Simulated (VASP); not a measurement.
Runs of VASP 6.6.1 on SiGe2. The structure is that of space group P6/mmm (No. 191), or close to it. The cells are those of the table. 

```csv
task,cell,k mesh,cutoff (eV),gap on the mesh (eV),pressure (GPa),relaxed volume (Å³/atom)
single point,"a = 2.804, b = 2.804, c = 7.898 Å, angles 90.0, 90.0, 120.0°, 3 atoms",6 × 6 × 2,520,none,-0.2,-
single point,"a = 2.783, b = 2.783, c = 8.081 Å, angles 90.0, 90.0, 120.0°, 3 atoms",6 × 6 × 2,520,none,-0.1,-
relaxation of cell and atoms,"relaxed from a = 2.783, b = 2.783, c = 8.081 Å, angles 90.0, 90.0, 120.0°, 3 atoms",18 × 18 × 6,600,-,-0.1,(a)
single point,"a = 2.811, b = 2.811, c = 7.867 Å, angles 90.0, 90.0, 120.0°, 3 atoms",18 × 18 × 6,520,none,0.0,-
relaxation of cell and atoms,"relaxed from a = 2.804, b = 2.804, c = 7.898 Å, angles 90.0, 90.0, 120.0°, 3 atoms",6 × 6 × 2,600,-,0.0,18.09
```

Alike in all rows: level PBE; potentials or basis VASP PAW PBE potentials, release 64 (Si, Ge_d); no spin polarisation; smearing gaussian 0.1 eV.

Problem. Fill in the values left out.

Solution. (a) 17.99.

Caveats: some runs use coarse meshes; the bands computed are all filled at some k points, so no gap is given (some runs).

A k mesh can miss the band edges, and the runs leave out spin-orbit coupling on Ge.

A gap of «none» marks levels without a gap at the run's occupations.

Wall times with 3 atoms in the input: PBE single point (3 runs), 11 s to 2.1 min each; PBE cell relaxation (2 runs), 70 s to 10 min each. They ran on one MPI rank of Intel Xeon 6975P-C. Launch command: `mpirun -np 1 vasp_std > vasp.out`. Each time covers all that its run computed. The hosts were shared, so the times are rough.

Checking the settings:

The output of one of the VASP runs behind these results (SiGe2, PBE, 6×6×2 mesh) holds a warning:

```
Your highest band is occupied at some k-points! Unless you are
performing a calculation for an insulator or semiconductor, without
unoccupied bands, you have included TOO FEW BANDS!! Please increase
the parameter NBANDS in file INCAR to ensure that the highest band
is unoccupied at all k-points. It is always recommended to include
a few unoccupied bands to accelerate the convergence of
molecular-dynamics runs (even for insulators or semiconductors),
since the presence of unoccupied bands improves wavefunction
prediction and helps to suppress 'band-crossings'.
```

With 20 bands the highest one wasn't always empty. A run without an empty band can't tell whether further states should be occupied, and if they should, its results are off.

So the calculation was run again with this line in the INCAR, all else as before:

```
NBANDS = 28
```

The warning no longer appears.

|  | first run | second run |
| --- | --- | --- |
| relaxed volume per atom (Å³) | 18.09 | 18.08 |

Here the values hardly move, which could only be known by checking.

Both runs used VASP 6.6.1, the later one in a build with local bug fixes. The second took 52 s on one core of an Intel Xeon 6975P-C, on a shared host.
